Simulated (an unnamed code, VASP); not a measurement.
# GeF2 in two plane-wave programs

One calculation is typed for both programs; each brings its own data sets. How far apart do they land? The cell is taken from a series of runs on this material, whose earlier steps may have relaxed, scaled, displaced or heated it; both programs get it as it stands.

Method: plane waves, with VASP 6.6.1 beside it; PBE, in the unnamed code.

## (1) Starting point

The cell holds 3 atoms: 1 Ge and 2 F. Cell: a = 3.773 Å, b = 3.773 Å, c = 27.600 Å, α = 90.0°, β = 90.0°, γ = 120.0°. Vacuum lies along c.

As a file:

```cif
data_structure
_symmetry_space_group_name_H-M 'P 1'
_symmetry_Int_Tables_number 1
_cell_length_a 3.7728
_cell_length_b 3.7728
_cell_length_c 27.6000
_cell_angle_alpha 90.000
_cell_angle_beta 90.000
_cell_angle_gamma 120.000
_cell_volume 340.23
loop_
_atom_site_label
_atom_site_type_symbol
_atom_site_fract_x
_atom_site_fract_y
_atom_site_fract_z
_atom_site_occupancy
Ge1 Ge 0.00000 0.00000 0.36232 1
F2 F 0.33333 0.66667 0.39329 1
F3 F 0.66667 0.33333 0.33135 1
```

## (2) VASP: zone-centre phonons, PBE

Second derivatives magnify differences that forces hide, and they need a tight electronic threshold.

Lines of VASP's logs that name or quote its potential files are left out.

The input, INCAR:

```
SYSTEM = GeF2
PREC = Accurate
ENCUT = 600
EDIFF = 1E-08
NELM = 120
ISMEAR = 0
SIGMA = 0.01
LREAL = .FALSE.
ALGO = Normal
GGA = PE
NBANDS = 20
LORBIT = 11
LWAVE = .FALSE.
LCHARG = .FALSE.
ISIF = 2
LDIPOL = .TRUE.
IDIPOL = 3
DIPOL = 0.5 0.5 0.362
LVHAR = .TRUE.
IBRION = 8
LASPH = .TRUE.
GGA_COMPAT = .FALSE.
EFERMI = MIDGAP
NELMDL = -8
KPAR = 2
```

The input, POSCAR:

```
GeF2
1.0
    3.7728403663      0.0000000000      0.0000000000
   -1.8864201831      3.2673756016      0.0000000000
    0.0000000000      0.0000000000     27.6000000000
Ge F
1 2
Direct
    0.0000000000      0.0000000000      0.3623188406
    0.3333333333      0.6666666667      0.3932886331
    0.6666666667      0.3333333333      0.3313490481
```

The input, KPOINTS:

```
Automatic mesh
0
Gamma
9 9 1
0 0 0
```

The projector-augmented-wave data sets are Ge_d and F (PBE family, release 64).

Launch:

```sh
mpirun -np 2 vasp_std
```

Numbers of over 12 decimals in the logs are rounded to 6 here.

Log:

```text
[banner, memory and clock lines left out]
running    2 mpi-ranks, on    1 nodes
 distrk:  each k-point on    1 cores,    2 groups
 distr:  one band on    1 cores,    1 groups

 POSCAR found type information on POSCAR GeF
 POSCAR found :  2 types and       3 ions
 LDA part: xc-table for (Slater+PW92), standard interpolation
 POSCAR, INCAR and KPOINTS ok, starting setup
 FFT: planning ... GRIDC
 FFT: planning ... GRID_SOFT
 FFT: planning ... GRID
 WAVECAR not read
 entering main loop
       N       E                     dE             d eps       ncg     rms          rms(c)
DAV:   1     0.277233418326E+03    0.27723E+03   -0.12762E+04   544   0.139E+03
DAV:   2     0.332541795845E+02   -0.24398E+03   -0.23514E+03   680   0.292E+02
DAV:   3    -0.142844262272E+02   -0.47539E+02   -0.47358E+02   644   0.152E+02
DAV:   4    -0.156477722577E+02   -0.13633E+01   -0.13598E+01   628   0.325E+01
DAV:   5    -0.156693280069E+02   -0.21556E-01   -0.21555E-01   580   0.405E+00
DAV:   6    -0.156701724593E+02   -0.84445E-03   -0.84445E-03   696   0.635E-01
DAV:   7    -0.156701837831E+02   -0.11324E-04   -0.11324E-04   620   0.662E-02
DAV:   8    -0.156701843061E+02   -0.52304E-06   -0.52294E-06   728   0.127E-02    0.796E+00
DAV:   9    -0.137027238747E+02    0.19675E+01   -0.10561E+01   620   0.330E+01    0.297E+00
DAV:  10    -0.136724392528E+02    0.30285E-01   -0.49444E-01   504   0.444E+00    0.173E+00
DAV:  11    -0.136441166167E+02    0.28323E-01   -0.12041E-01   532   0.345E+00    0.301E-01
DAV:  12    -0.136440025285E+02    0.11409E-03   -0.18714E-02   636   0.119E+00    0.120E-01
DAV:  13    -0.136449150988E+02   -0.91257E-03   -0.21565E-03   516   0.534E-01    0.377E-02
DAV:  14    -0.136448876999E+02    0.27399E-04   -0.28870E-04   652   0.178E-01    0.135E-02
[...]
DAV:  21    -0.136453909065E+02   -0.98313E-05   -0.24646E-07   584   0.329E-03    0.206E-04
DAV:  22    -0.136453942715E+02   -0.33649E-05   -0.51235E-08   532   0.112E-03    0.147E-04
DAV:  23    -0.136453957986E+02   -0.15271E-05   -0.19090E-08   520   0.735E-04    0.501E-05
DAV:  24    -0.136453964651E+02   -0.66654E-06   -0.79033E-09   504   0.753E-04    0.460E-05
DAV:  25    -0.136453965719E+02   -0.10678E-06   -0.53478E-10   500   0.363E-04    0.108E-05
DAV:  26    -0.136453965938E+02   -0.21940E-07    0.85571E-11   416   0.121E-04    0.987E-06
DAV:  27    -0.136453966056E+02   -0.11750E-07    0.10541E-10   408   0.154E-04    0.294E-06
DAV:  28    -0.136453966107E+02   -0.51205E-08    0.16381E-10   384   0.572E-05
   1 F= -.13645397E+02 E0= -.13645397E+02  d E =0.000000E+00
 Linear response reoptimize wavefunctions to high precision
DAV:   1    -0.136453966114E+02   -0.67530E-09    0.18023E-10   388   0.347E-05
DAV:   2    -0.136453966114E+02   -0.49113E-10    0.19715E-10   320   0.190E-05
 Linear response DOF=           4
 Linear response progress:
  Degree of freedom:   1/  4
       N       E                     dE             d eps       ncg     rms          rms(c)
RMM:   1    -0.186841240286E+00   -0.18684E+00    0.23706E+00  1235   0.325E+01
RMM:   2    -0.191740407923E+00   -0.48992E-02   -0.10556E-02  1845   0.729E-01    0.831E-02
RMM:   3    -0.191236102791E+00    0.50431E-03   -0.99145E-04  1897   0.239E-01    0.451E-02
[... 3 lines left out ...]
RMM:   7    -0.190575960004E+00   -0.32716E-05   -0.24698E-05  2162   0.155E-02    0.359E-04
RMM:   8    -0.190577496602E+00   -0.15366E-05   -0.15613E-05  2171   0.894E-03    0.345E-04
RMM:   9    -0.190576709834E+00    0.78677E-06   -0.93651E-06  2195   0.553E-03    0.519E-04
RMM:  10    -0.190580643929E+00   -0.39341E-05   -0.45743E-06  2184   0.364E-03    0.326E-04
RMM:  11    -0.190581550886E+00   -0.90696E-06   -0.21390E-06  2212   0.240E-03    0.291E-04
RMM:  12    -0.190582532881E+00   -0.98200E-06   -0.25361E-06  2294   0.167E-03    0.251E-04
RMM:  13    -0.190583596037E+00   -0.10632E-05   -0.18880E-06  2239   0.119E-03    0.192E-04
RMM:  14    -0.190584891731E+00   -0.12957E-05   -0.15159E-06  2231   0.874E-04    0.106E-04
RMM:  15    -0.190585405321E+00   -0.51359E-06   -0.89389E-07  2326   0.613E-04    0.743E-05
RMM:  16    -0.190586233371E+00   -0.82805E-06   -0.83634E-07  2231   0.460E-04    0.152E-05
RMM:  17    -0.190586332392E+00   -0.99020E-07   -0.47898E-07  2312   0.318E-04    0.123E-05
RMM:  18    -0.190586440089E+00   -0.10770E-06   -0.43859E-07  2274   0.232E-04    0.852E-06
RMM:  19    -0.190586490776E+00   -0.50688E-07   -0.21809E-07  2302   0.171E-04    0.653E-06
RMM:  20    -0.190586541990E+00   -0.51213E-07   -0.23238E-07  2229   0.126E-04    0.540E-06
RMM:  21    -0.190586609509E+00   -0.67520E-07   -0.14362E-07  2242   0.955E-05    0.149E-06
RMM:  22    -0.190586618571E+00   -0.90622E-08   -0.12239E-07  2069   0.697E-05    0.224E-06
RMM:  23    -0.190586654520E+00   -0.35949E-07   -0.75873E-08  2228   0.532E-05    0.156E-07
RMM:  24    -0.190586651602E+00    0.29180E-08   -0.72522E-08  1794   0.390E-05    0.113E-06
 first order change of Fermi-energy  -0.37150E-05
 force on displaced ion       1 direction 1 :   3.383   0.000   0.000
 Linear response progress:
  Degree of freedom:   2/  4
       N       E                     dE             d eps       ncg     rms          rms(c)
RMM:   1    -0.209129464169E+00   -0.20913E+00    0.31097E+00   670   0.351E+01
RMM:   2    -0.207880318668E+00    0.12491E-02   -0.13891E-02   969   0.101E+00    0.266E-01
RMM:   3    -0.202191586356E+00    0.56887E-02   -0.86708E-03   934   0.624E-01    0.197E-01
RMM:   4    -0.201282586055E+00    0.90900E-03   -0.23209E-03   983   0.292E-01    0.702E-02
RMM:   5    -0.200691391684E+00    0.59119E-03   -0.12423E-03   994   0.175E-01    0.357E-02
RMM:   6    -0.200965443141E+00   -0.27405E-03   -0.49757E-04  1006   0.941E-02    0.179E-02
RMM:   7    -0.201236397495E+00   -0.27095E-03   -0.22164E-04  1057   0.637E-02    0.116E-02
RMM:   8    -0.201385168827E+00   -0.14877E-03   -0.59430E-05   996   0.305E-02    0.484E-03
RMM:   9    -0.201460699063E+00   -0.75530E-04   -0.24749E-05  1015   0.160E-02    0.213E-03
RMM:  10    -0.201510941237E+00   -0.50242E-04   -0.14973E-05  1009   0.130E-02    0.896E-04
RMM:  11    -0.201516905664E+00   -0.59644E-05    0.37956E-06  1075   0.563E-03    0.787E-04
RMM:  12    -0.201514401586E+00    0.25041E-05    0.83695E-07  1037   0.435E-03    0.303E-04
RMM:  13    -0.201508535029E+00    0.58666E-05    0.44267E-06  1042   0.233E-03    0.240E-04
RMM:  14    -0.201502913698E+00    0.56213E-05    0.19242E-06  1047   0.148E-03    0.100E-04
[...]
RMM:  19    -0.201496368719E+00    0.10746E-06    0.22100E-07  1020   0.129E-04    0.511E-06
RMM:  20    -0.201496363057E+00    0.56618E-08    0.13955E-07  1029   0.629E-05    0.476E-06
RMM:  21    -0.201496373869E+00   -0.10812E-07    0.92896E-08  1041   0.431E-05    0.210E-06
RMM:  22    -0.201496385442E+00   -0.11573E-07    0.59849E-08  1023   0.264E-05    0.648E-07
RMM:  23    -0.201496438814E+00   -0.53371E-07    0.37384E-08   975   0.199E-05    0.133E-06
RMM:  24    -0.201496449960E+00   -0.11146E-07    0.28897E-08   928   0.120E-05    0.650E-07
RMM:  25    -0.201496460352E+00   -0.10392E-07    0.17686E-08   880   0.910E-06    0.324E-07
RMM:  26    -0.201496460668E+00   -0.31646E-09    0.12362E-08   668   0.618E-06    0.368E-07
 first order change of Fermi-energy   0.12543E+00
 force on displaced ion       1 direction 3 :  -0.000   0.000   2.406
 Linear response progress:
  Degree of freedom:   3/  4
       N       E                     dE             d eps       ncg     rms          rms(c)
RMM:   1    -0.534991492378E+00   -0.53499E+00    0.69660E-01  3541   0.439E+00
RMM:   2    -0.530528229875E+00    0.44633E-02   -0.11308E-02  2888   0.782E-01    0.897E-02
RMM:   3    -0.531679373403E+00   -0.11511E-02   -0.70872E-04  2850   0.221E-01    0.490E-02
RMM:   4    -0.532880160347E+00   -0.12008E-02   -0.21436E-04  2787   0.122E-01    0.105E-02
RMM:   5    -0.533063301736E+00   -0.18314E-03   -0.33799E-05  3158   0.460E-02    0.468E-03
RMM:   6    -0.532960389239E+00    0.10291E-03   -0.57299E-06  3070   0.195E-02    0.104E-03
RMM:   7    -0.532980743393E+00   -0.20354E-04   -0.10120E-06  3081   0.816E-03    0.420E-04
RMM:   8    -0.532984173318E+00   -0.34299E-05   -0.24280E-07  3194   0.413E-03    0.103E-04
RMM:   9    -0.532985633076E+00   -0.14598E-05    0.30656E-07  3186   0.196E-03    0.423E-05
RMM:  10    -0.532985832332E+00   -0.19926E-06    0.34353E-07  3369   0.893E-04    0.191E-05
RMM:  11    -0.532986145423E+00   -0.31309E-06    0.13334E-07  3116   0.380E-04    0.128E-05
RMM:  12    -0.532986085799E+00    0.59624E-07    0.84285E-08  3414   0.166E-04    0.580E-06
RMM:  13    -0.532986064146E+00    0.21653E-07    0.36717E-08  3047   0.755E-05    0.248E-06
RMM:  14    -0.532986053782E+00    0.10364E-07    0.23741E-08  2946   0.391E-05    0.813E-07
RMM:  15    -0.532986049029E+00    0.47528E-08    0.46455E-09  2659   0.205E-05    0.657E-07
 first order change of Fermi-energy   0.14511E-04
 force on displaced ion       2 direction 1 :  -0.767   0.001   0.001
 Linear response progress:
  Degree of freedom:   4/  4
       N       E                     dE             d eps       ncg     rms          rms(c)
RMM:   1    -0.564182253293E+00   -0.56418E+00    0.47698E-01  1032   0.421E+00
RMM:   2    -0.548726630361E+00    0.15456E-01   -0.12496E-02   918   0.818E-01    0.121E-01
RMM:   3    -0.549314865796E+00   -0.58824E-03   -0.14212E-03   912   0.288E-01    0.603E-02
RMM:   4    -0.549662050686E+00   -0.34718E-03   -0.31533E-04   959   0.140E-01    0.267E-02
RMM:   5    -0.550118508766E+00   -0.45646E-03   -0.62387E-05   919   0.631E-02    0.122E-02
RMM:   6    -0.550389175950E+00   -0.27067E-03   -0.23665E-05   878   0.376E-02    0.374E-03
RMM:   7    -0.550394283438E+00   -0.51075E-05   -0.38051E-06   941   0.141E-02    0.230E-03
RMM:   8    -0.550400094113E+00   -0.58107E-05   -0.22805E-06   935   0.860E-03    0.104E-03
RMM:   9    -0.550406256695E+00   -0.61626E-05   -0.59702E-07   883   0.501E-03    0.718E-04
RMM:  10    -0.550426644253E+00   -0.20388E-04   -0.13668E-06   925   0.456E-03    0.302E-04
RMM:  11    -0.550428136389E+00   -0.14921E-05   -0.20826E-07   918   0.167E-03    0.194E-04
RMM:  12    -0.550425639825E+00    0.24966E-05   -0.73252E-07   926   0.133E-03    0.101E-04
RMM:  13    -0.550422754148E+00    0.28857E-05   -0.23802E-06   974   0.701E-04    0.859E-05
RMM:  14    -0.550420222091E+00    0.25321E-05   -0.14538E-06   941   0.591E-04    0.405E-05
RMM:  15    -0.550419130608E+00    0.10915E-05    0.27474E-07   939   0.282E-04    0.236E-05
RMM:  16    -0.550417967511E+00    0.11631E-05    0.38620E-08   964   0.177E-04    0.128E-05
RMM:  17    -0.550417606769E+00    0.36074E-06   -0.96722E-08   945   0.128E-04    0.724E-06
RMM:  18    -0.550417343538E+00    0.26323E-06   -0.25130E-09   950   0.773E-05    0.354E-06
RMM:  19    -0.550417271843E+00    0.71695E-07    0.68927E-08   947   0.696E-05    0.188E-06
RMM:  20    -0.550417333945E+00   -0.62102E-07    0.25115E-08  1003   0.353E-05    0.131E-06
RMM:  21    -0.550417382971E+00   -0.49026E-07    0.13542E-08   915   0.174E-05    0.648E-07
RMM:  22    -0.550417414206E+00   -0.31235E-07    0.60121E-09   926   0.939E-06    0.373E-07
RMM:  23    -0.550417440664E+00   -0.26458E-07    0.53761E-09   920   0.705E-06    0.146E-07
RMM:  24    -0.550417446708E+00   -0.60444E-08    0.65748E-11   857   0.472E-06    0.990E-08
 first order change of Fermi-energy  -0.16596E+01
 force on displaced ion       2 direction 3 :  -0.000   0.000  -5.148
 Linear response finished
```

OUTCAR, selected parts (step 2):

```text
ion  position               nearest neighbor table
   1  0.000  0.000  0.362-   3 2.34   2 2.34   3 2.34   2 2.34   3 2.34   2 2.34
   2  0.333  0.667  0.393-   1 2.34   1 2.34   1 2.34
   3  0.667  0.333  0.331-   1 2.34   1 2.34   1 2.34

  LATTYP: Found a hexagonal cell.
 ALAT       =     3.7728403663
 C/A-ratio  =     7.3154433584

 Subroutine GETGRP returns: Found 12 space group operations
 (whereof  6 operations were pure point group operations)

The static configuration has the point symmetry C_3v.
 The point group associated with its full space group is D_3d.

 Found     12 irreducible k-points:

   k-points           NKPTS =     12   k-points in BZ     NKDIM =     12   number of bands    NBANDS=     20

   dimension x,y,z NGX =    30 NGY =   30 NGZ =  224
   dimension x,y,z NGXF=    60 NGYF=   60 NGZF=  448

   ENCUT  =  600.0 eV  44.10 Ry    6.64 a.u.   7.54  7.54 55.12*2*pi/ulx,y,z

   NELECT =      28.0000    total number of electrons

 k-points in reciprocal lattice and weights: Automatic mesh
   0.00000000  0.00000000  0.00000000       0.012
   0.11111111  0.00000000  0.00000000       0.074
   0.22222222  0.00000000  0.00000000       0.074
   0.33333333  0.00000000  0.00000000       0.074
   0.44444444  0.00000000  0.00000000       0.074
   0.11111111  0.11111111  0.00000000       0.074
   0.22222222  0.11111111  0.00000000       0.148
   0.33333333  0.11111111  0.00000000       0.148
   0.44444444  0.11111111  0.00000000       0.074
   0.22222222  0.22222222  0.00000000       0.074
   0.33333333  0.22222222  0.00000000       0.148
   0.33333333  0.33333333  0.00000000       0.025

 dipolmoment           0.000000      0.000000     -0.000001 electrons x Angstroem

 average (electrostatic) potential at core
       1 -84.3007       2 -83.5992       3 -83.5992

  Total       -1.8587842     -1.8587842     -0.0955208     -0.0000000      0.0000000     -0.0000000
  in kB       -8.7531220     -8.7531220     -0.4498130     -0.0000000      0.0000000     -0.0000000
  external PRESSURE =      -5.9853523 kB  Pullay stress =       0.0000000 kB

  energy-cutoff  :      600.00
  volume of cell :      340.23
      direct lattice vectors                 reciprocal lattice vectors
     3.772840366  0.000000000  0.000000000     0.265052296  0.153028014  0.000000000
    -1.886420183  3.267375602  0.000000000     0.000000000  0.306056028  0.000000000
     0.000000000  0.000000000 27.600000000     0.000000000  0.000000000  0.036231884

 POSITION                                       TOTAL-FORCE (eV/Angst)
 -----------------------------------------------------------------------------------
      0.00000      0.00000     10.00000         0.000000      0.000000      0.000000
     -0.00000      2.17825     10.85477        -0.000000      0.000000      0.004570
      1.88642      1.08913      9.14523         0.000000     -0.000000     -0.004570
 -----------------------------------------------------------------------------------
    total drift:                                0.000000     -0.000000     -0.000128

 Eigenvectors and eigenvalues of the dynamical matrix
 ----------------------------------------------------

   1 f  =    9.542681 THz    59.958434 2PiTHz  318.309578 cm-1    39.465340 meV
             X         Y         Z           dx          dy          dz
      0.000000  0.000000 10.000000    -0.000000   -0.000000   -0.244926
     -0.000000  2.178250 10.854766     0.000000    0.000000    0.685570
      1.886420  1.089125  9.145234    -0.000000   -0.000000    0.685570

   2 f  =    6.907012 THz    43.398037 2PiTHz  230.393125 cm-1    28.565094 meV
             X         Y         Z           dx          dy          dz
      0.000000  0.000000 10.000000    -0.000000   -0.000000   -0.000000
     -0.000000  2.178250 10.854766     0.000000    0.000000    0.707107
      1.886420  1.089125  9.145234    -0.000000   -0.000000   -0.707107

   3 f  =    6.475201 THz    40.684887 2PiTHz  215.989450 cm-1    26.779267 meV
             X         Y         Z           dx          dy          dz
      0.000000  0.000000 10.000000     0.000000   -0.000000   -0.000000
     -0.000000  2.178250 10.854766     0.635775    0.309500   -0.000000
      1.886420  1.089125  9.145234    -0.635775   -0.309500    0.000000

   4 f  =    6.475201 THz    40.684887 2PiTHz  215.989450 cm-1    26.779267 meV
             X         Y         Z           dx          dy          dz
      0.000000  0.000000 10.000000     0.000000    0.000000    0.000000
     -0.000000  2.178250 10.854766     0.309500   -0.635775    0.000000
      1.886420  1.089125  9.145234    -0.309500    0.635775   -0.000000

   5 f  =    0.026473 THz     0.166332 2PiTHz    0.883031 cm-1     0.109482 meV
             X         Y         Z           dx          dy          dz
      0.000000  0.000000 10.000000    -0.728657   -0.360369    0.000000
     -0.000000  2.178250 10.854766    -0.369143   -0.182565    0.000000
      1.886420  1.089125  9.145234    -0.369143   -0.182565    0.000000

   6 f  =    0.026473 THz     0.166332 2PiTHz    0.883031 cm-1     0.109482 meV
             X         Y         Z           dx          dy          dz
      0.000000  0.000000 10.000000    -0.360369    0.728657    0.000000
     -0.000000  2.178250 10.854766    -0.182565    0.369143   -0.000000
      1.886420  1.089125  9.145234    -0.182565    0.369143   -0.000000

   7 f/i=    3.798274 THz    23.865262 2PiTHz  126.696799 cm-1    15.708394 meV
             X         Y         Z           dx          dy          dz
      0.000000  0.000000 10.000000     0.000000    0.000000    0.969542
     -0.000000  2.178250 10.854766    -0.000000   -0.000000    0.173189
      1.886420  1.089125  9.145234     0.000000   -0.000000    0.173189

   8 f/i=    5.793953 THz    36.404478 2PiTHz  193.265458 cm-1    23.961852 meV
             X         Y         Z           dx          dy          dz
      0.000000  0.000000 10.000000    -0.254911    0.523654   -0.000000
     -0.000000  2.178250 10.854766     0.251586   -0.516825    0.000000
      1.886420  1.089125  9.145234     0.251586   -0.516825    0.000000

   9 f/i=    5.793953 THz    36.404478 2PiTHz  193.265458 cm-1    23.961852 meV
             X         Y         Z           dx          dy          dz
      0.000000  0.000000 10.000000     0.523654    0.254911   -0.000000
     -0.000000  2.178250 10.854766    -0.516825   -0.251586    0.000000
      1.886420  1.089125  9.145234    -0.516825   -0.251586    0.000000

 ELASTIC MODULI CONTR FROM IONIC RELAXATION (kBar)
 Direction    XX          YY          ZZ          XY          YZ          ZX
 --------------------------------------------------------------------------------
 XX        -106.8609   -102.3939    -83.7663     -0.0000     -6.1409     -0.0000
 YY        -102.3939   -106.8609    -83.7663     -0.0000      6.1409      0.0000
 ZZ         -83.7663    -83.7663    -67.0647     -0.0000      0.0000     -0.0000
 XY          -0.0000     -0.0000     -0.0000     -2.2335      0.0000     -8.2608
 YZ          -6.1409      6.1409      0.0000      0.0000    -16.8845     -0.0000
 ZX          -0.0000      0.0000     -0.0000     -8.2608     -0.0000    -30.5534
 --------------------------------------------------------------------------------

 vacuum level on the upper side and lower side of the slab         1.030         1.030
```

The gap is read on the k-mesh alone, so it is an upper bound where the band edges lie off the mesh. Energies printed during the response cycles are not total energies of the cell.

## A fault in the set-up: the dipole correction in a response run

The input of VASP's phonon run in step 2 combines linear response (IBRION = 8) with the dipole correction (LDIPOL). VASP doesn't warn of that, but in this version the combination can spoil the modes that move atoms along the normal. The modes show it: a free slab can be moved in any direction at no cost, so three of them must be zero, yet only two lie within 10 cm⁻¹ of zero.

The rerun leaves the dipole correction out. Changes to INCAR:

```diff
-LDIPOL = .TRUE.
-IDIPOL = 3
-DIPOL = 0.5 0.5 0.362
-LVHAR = .TRUE.
```

Before and after:

| run | LDIPOL |
| --- | --- |
| first run | on |
| rerun | off |
| finite displacements | on |

The modes in cm⁻¹, with imaginary ones negative and each column sorted, so that a row need not be the same vibration throughout:

| no. | first run | rerun | finite displacements |
| --- | --- | --- | --- |
| 1 | -193.3 | -193.3 | -193.6 |
| 2 | -193.3 | -193.3 | -193.6 |
| 3 | -126.7 | -0.6 | -0.2 |
| 4 | 0.9 | 0.9 | 0.3 |
| 5 | 0.9 | 0.9 | 0.3 |
| 6 | 216.0 | 216.0 | 216.1 |
| 7 | 216.0 | 216.0 | 216.1 |
| 8 | 230.4 | 229.7 | 229.4 |
| 9 | 318.3 | 237.9 | 242.4 |

Finite displacements (IBRION = 6) are an independent check, and do work with the dipole correction. Row by row, the rerun and that check differ by at most 4.5 cm⁻¹. The first run was on 2 MPI ranks of Intel Xeon Platinum 8259CL at 2.50GHz (Skylake/Cascade Lake), shared host. The new runs used another build of VASP 6.6.1, on 8 MPI ranks of AMD EPYC (Zen 3) in a virtual machine, shared host.

Row by row, the first run and the rerun differ most at no. 3 (-126.7 against -0.6 cm⁻¹) and no. 9 (318.3 against 237.9 cm⁻¹). The new values replace the first ones. The other numbers above are still those of the first settings.

[end of part 1 of 2]

[Lines on the potential files, build, host, timing and source positions are cut from VASP's logs without a mark.]

[Logs are printed without paths, hosts, clocks, repeated set-up lines and the standing remarks that a program may print on its own settings, such as how far it seeks lower states.]

[Hosts, paths, dates, database ids (printed as entryN), source tags and the programs' standing remarks are cut or masked in the printed files.]

[VASP runs that did not converge can be left out without a line of their own.]
